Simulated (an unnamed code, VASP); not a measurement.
# SiTe2: VASP beside the unnamed code, part 3 of 3

Wanted: the spread between two codes on one cell, functional and k mesh. The cell is taken from a series of runs on this material, whose earlier steps may have relaxed, scaled, displaced or heated it; both programs get it as it stands.

VASP 6.6.1 and the unnamed code.

So far: The starting structure; the unnamed code: zone-centre phonons, PBEsol; VASP: zone-centre phonons, PBEsol.

### Step 3. VASP: zone-centre phonons, PBEsol (continued)

Level of this step: PBEsol; plane waves and PAW (Si, Te) (VASP).

Numbers of over 12 decimals in the logs are rounded to 6 here.

OUTCAR, selected parts (step 3):

```text
ion  position               nearest neighbor table
   1  0.000  0.000  0.329-   3 2.69   2 2.69   3 2.69   2 2.69   3 2.70   2 2.70
   2  0.332  0.665  0.382-   1 2.69   1 2.69   1 2.70
   3  0.668  0.335  0.275-   1 2.69   1 2.69   1 2.70

  LATTYP: Found a base centered orthorhombic cell.
 ALAT       =     3.7022098315
 B/A-ratio  =     1.7495462703
 C/A-ratio  =     8.2177946104

 Subroutine GETGRP returns: Found  4 space group operations
 (whereof  2 operations were pure point group operations)

The static configuration has the point symmetry C_1h.
 The point group associated with its full space group is C_2h.

 Found     64 irreducible k-points:

   k-points           NKPTS =     64   k-points in BZ     NKDIM =     64   number of bands    NBANDS=     14

   dimension x,y,z NGX =    28 NGY =   28 NGZ =  224
   dimension x,y,z NGXF=    56 NGYF=   56 NGZF=  448

   ENCUT  =  500.0 eV  36.75 Ry    6.06 a.u.   6.75  6.80 55.47*2*pi/ulx,y,z

   NELECT =      16.0000    total number of electrons

 k-points in reciprocal lattice and weights: Automatic mesh
   0.00000000  0.00000000  0.00000000       0.004
   0.06666667 -0.00000000  0.00000000       0.018
   0.13333333 -0.00000000  0.00000000       0.018
   0.20000000 -0.00000000  0.00000000       0.018
   0.26666667 -0.00000000  0.00000000       0.018
   0.33333333  0.00000000  0.00000000       0.018
   0.40000000 -0.00000000  0.00000000       0.018
   0.46666667  0.00000000  0.00000000       0.018
   0.00000000  0.06666667  0.00000000       0.009
[...]
0.00000000  0.46666667  0.00000000       0.009
   0.06666667  0.46666667  0.00000000       0.009

 dipolmoment           0.000000      0.000000      0.000000 electrons x Angstroem

 average (electrostatic) potential at core
       1 -92.1259       2 -96.3886       3 -96.3886

  Total        0.4897278      0.4170884      0.1146121     -0.0000000     -0.0005163      0.0000000
  in kB        2.1509562      1.8319130      0.5033929     -0.0000000     -0.0022676      0.0000000
  external PRESSURE =       1.4954207 kB  Pullay stress =       0.0000000 kB

  energy-cutoff  :      500.00
  volume of cell :      364.78
      direct lattice vectors                 reciprocal lattice vectors
     3.702209831  0.000000000  0.000000000     0.270108947  0.154387999  0.000000000
    -1.851104916  3.238593701  0.000000000     0.000000000  0.308775997  0.000000000
     0.000000000  0.000000000 30.424000000     0.000000000  0.000000000  0.032868788

 POSITION                                       TOTAL-FORCE (eV/Angst)
 -----------------------------------------------------------------------------------
      0.00000      0.00000     10.00000         0.000000      0.000000      0.000000
     -0.00000      2.15361     11.62068         0.000000     -0.000006      0.036461
      1.85110      1.08498      8.37932        -0.000000      0.000006     -0.036461
 -----------------------------------------------------------------------------------
    total drift:                               -0.000000      0.000000      0.000007

 Eigenvectors and eigenvalues of the dynamical matrix
 ----------------------------------------------------

   1 f  =    8.327150 THz    52.321024 2PiTHz  277.763810 cm-1    34.438308 meV
             X         Y         Z           dx          dy          dz
      0.000000  0.000000 10.000000    -0.000000    0.049161    0.803896
     -0.000000  2.153610 11.620677     0.000000   -0.012131   -0.418951
      1.851105  1.084984  8.379323     0.000000   -0.012131   -0.418951

   2 f  =    6.377516 THz    40.071115 2PiTHz  212.731038 cm-1    26.375275 meV
             X         Y         Z           dx          dy          dz
      0.000000  0.000000 10.000000     0.949146   -0.000000    0.000000
     -0.000000  2.153610 11.620677    -0.222623    0.000000   -0.000000
      1.851105  1.084984  8.379323    -0.222623    0.000000   -0.000000

   3 f  =    6.288307 THz    39.510597 2PiTHz  209.755339 cm-1    26.006336 meV
             X         Y         Z           dx          dy          dz
      0.000000  0.000000 10.000000     0.000000    0.947957   -0.035721
     -0.000000  2.153610 11.620677    -0.000000   -0.221989    0.027775
      1.851105  1.084984  8.379323    -0.000000   -0.221989    0.027775

   4 f  =    4.467441 THz    28.069757 2PiTHz  149.017775 cm-1    18.475841 meV
             X         Y         Z           dx          dy          dz
      0.000000  0.000000 10.000000     0.000000    0.000000    0.000000
     -0.000000  2.153610 11.620677     0.000000   -0.001024   -0.707106
      1.851105  1.084984  8.379323    -0.000000    0.001024    0.707106

   5 f  =    2.533473 THz    15.918280 2PiTHz   84.507563 cm-1    10.477598 meV
             X         Y         Z           dx          dy          dz
      0.000000  0.000000 10.000000    -0.000000   -0.000000    0.000000
     -0.000000  2.153610 11.620677    -0.000000    0.707106   -0.001024
      1.851105  1.084984  8.379323     0.000000   -0.707106    0.001024

   6 f  =    2.508044 THz    15.758505 2PiTHz   83.659340 cm-1    10.372432 meV
             X         Y         Z           dx          dy          dz
      0.000000  0.000000 10.000000     0.000000   -0.000000    0.000000
     -0.000000  2.153610 11.620677     0.707107    0.000000   -0.000000
      1.851105  1.084984  8.379323    -0.707107   -0.000000    0.000000

   7 f/i=    0.000195 THz     0.001223 2PiTHz    0.006492 cm-1     0.000805 meV
             X         Y         Z           dx          dy          dz
      0.000000  0.000000 10.000000     0.314837   -0.000000    0.000000
     -0.000000  2.153610 11.620677     0.671147   -0.000000    0.000000
      1.851105  1.084984  8.379323     0.671147   -0.000000    0.000000

   8 f/i=    0.002759 THz     0.017337 2PiTHz    0.092041 cm-1     0.011412 meV
             X         Y         Z           dx          dy          dz
      0.000000  0.000000 10.000000     0.000000    0.314449   -0.000841
     -0.000000  2.153610 11.620677     0.000000    0.671236   -0.001794
      1.851105  1.084984  8.379323     0.000000    0.671236   -0.001794

   9 f/i=    2.714217 THz    17.053930 2PiTHz   90.536541 cm-1    11.225095 meV
             X         Y         Z           dx          dy          dz
      0.000000  0.000000 10.000000     0.000000   -0.009085    0.593695
     -0.000000  2.153610 11.620677    -0.000000    0.004021    0.568951
      1.851105  1.084984  8.379323    -0.000000    0.004021    0.568951

 ELASTIC MODULI CONTR FROM IONIC RELAXATION (kBar)
 Direction    XX          YY          ZZ          XY          YZ          ZX
 --------------------------------------------------------------------------------
 XX         -22.8843    -13.1376    -61.6025      0.0000     14.6007     -0.0000
 YY         -13.1376    -25.9771    -71.2973      0.0000    -11.9088      0.0000
 ZZ         -61.6025    -71.2973   -235.8648      0.0000     -0.2455      0.0000
 XY           0.0000      0.0000      0.0000     -3.0331      0.0000     16.3401
 YZ          14.6007    -11.9088     -0.2455      0.0000    -31.6493      0.0000
 ZX          -0.0000      0.0000      0.0000     16.3401      0.0000    -88.0301
 --------------------------------------------------------------------------------

 vacuum level on the upper side and lower side of the slab         2.504         2.504
```

Energies printed during the response cycles are not total energies of the cell. The PAW data sets were made with PBE, which is usual practice but a small mismatch for other functionals.

### Step 4. Side by side

Known differences besides the potentials themselves: the unnamed code cuts the interaction across the vacuum, VASP repeats the sheet with a dipole correction (LDIPOL); the data sets hold 36 valence electrons in the unnamed code (on its PAW soft_1 files) and 16 in VASP; the cutoff is 420 eV in the unnamed code and 500 eV in VASP; the unnamed code makes its cores anew for this functional, VASP keeps those of its PBE data sets. Total energies have different zeros and are not compared.

The two programs side by side:

```
                              quantity  unnamed  VASP  difference
frequency 1 of the sorted lists (cm⁻¹)     0.0  -90.5       +90.5
```

That frequency is where the two lists differ most. Here are all the zone-centre modes by rising frequency (cm⁻¹; imaginary ones negative). Three are rigid translations and should lie at zero:

```
program                                                     modes
 unnamed    0.0, 0.0, 0.0, 83.0, 83.6, 148.1, 206.5, 209.5, 304.1
   VASP  -90.5, -0.1, 0.0, 83.7, 84.5, 149.0, 209.8, 212.7, 277.8
```

Not compared: the zone-centre modes one by one (VASP has an acoustic mode far from zero). Where the cell holds vacuum, a pressure given here is an average over it and none of the material.

### Step 5. Summary of results

```yaml
difference_in_frequency_1_of_the_sorted_lists_zone_centre_phonons_pbesol: 91 cm⁻¹
```

In words: The difference in frequency 1 of the sorted lists is 91 cm⁻¹ (zone-centre phonons, PBEsol). The data sets hold unlike numbers of valence electrons (36 in the unnamed code and 16 in VASP), so part of the differences may come from the potentials. What causes the difference of the zone-centre phonons, PBEsol pair stays open here. Such differences can come from data sets, numerical settings and the points named under the comparisons, not from the functional's error against experiment.

### Correction: the dipole correction in a response run

The input of VASP's phonon run of SiTe2 at PBEsol combines linear response (IBRION = 8) with the dipole correction (LDIPOL). VASP doesn't warn of that, but in this version the combination can spoil the modes that move atoms along the normal. The modes show it: a free slab can be moved in any direction at no cost, so three of them must be zero, yet only two lie within 10 cm⁻¹ of zero.

The rerun leaves the dipole correction out. Changes to INCAR:

```diff
-LDIPOL = .TRUE.
-IDIPOL = 3
-DIPOL = 0.5 0.5 0.329
-LVHAR = .TRUE.
-KPAR = 2
+KPAR = 8
```

KPAR shares the k points among the ranks. Before and after:

| run | LDIPOL |
| --- | --- |
| first run | on |
| rerun | off |
| finite displacements | on |

The modes in cm⁻¹, with imaginary ones negative and each column sorted, so that a row need not be the same vibration throughout:

| no. | first run | rerun | finite displacements | unnamed code, unchanged |
| --- | --- | --- | --- | --- |
| 1 | -90.5 | -0.2 | -0.1 | 0.0 |
| 2 | -0.1 | 0.0 | 0.0 | 0.0 |
| 3 | 0.0 | 0.0 | 0.0 | 0.0 |
| 4 | 83.7 | 83.7 | 83.7 | 83.0 |
| 5 | 84.5 | 84.5 | 84.4 | 83.6 |
| 6 | 149.0 | 149.0 | 149.0 | 148.1 |
| 7 | 209.8 | 209.8 | 209.8 | 206.5 |
| 8 | 212.7 | 212.7 | 212.7 | 209.5 |
| 9 | 277.8 | 306.9 | 307.1 | 304.1 |

Finite displacements (IBRION = 6) are an independent check, and do work with the dipole correction. Row by row, the rerun and that check differ by at most 0.2 cm⁻¹. The first run was on 2 MPI ranks of Intel Xeon 6975P-C (Granite Rapids), shared host. The new runs used another build of VASP 6.6.1, on 8 MPI ranks of AMD EPYC (Zen 4) in a virtual machine, shared host.

Row by row, the first run and the rerun differ most at no. 1 (-90.5 against -0.2 cm⁻¹) and no. 9 (277.8 against 306.9 cm⁻¹). Row by row, the rerun and the unnamed code differ by at most 3.3 cm⁻¹. These values supersede the first ones. Other numbers and conclusions above still rest on the first settings, and may be off too.

[Lines on the potential files, build, host, timing and source positions are cut from VASP's logs without a mark.]

[Logs are printed without paths, hosts, clocks, repeated set-up lines and the standing remarks that a program may print on its own settings, such as how far it seeks lower states.]

[Hosts, paths, dates, database ids (printed as entryN), source tags and the programs' standing remarks are cut or masked in the printed files.]

[VASP runs that did not converge can be left out without a line of their own.]
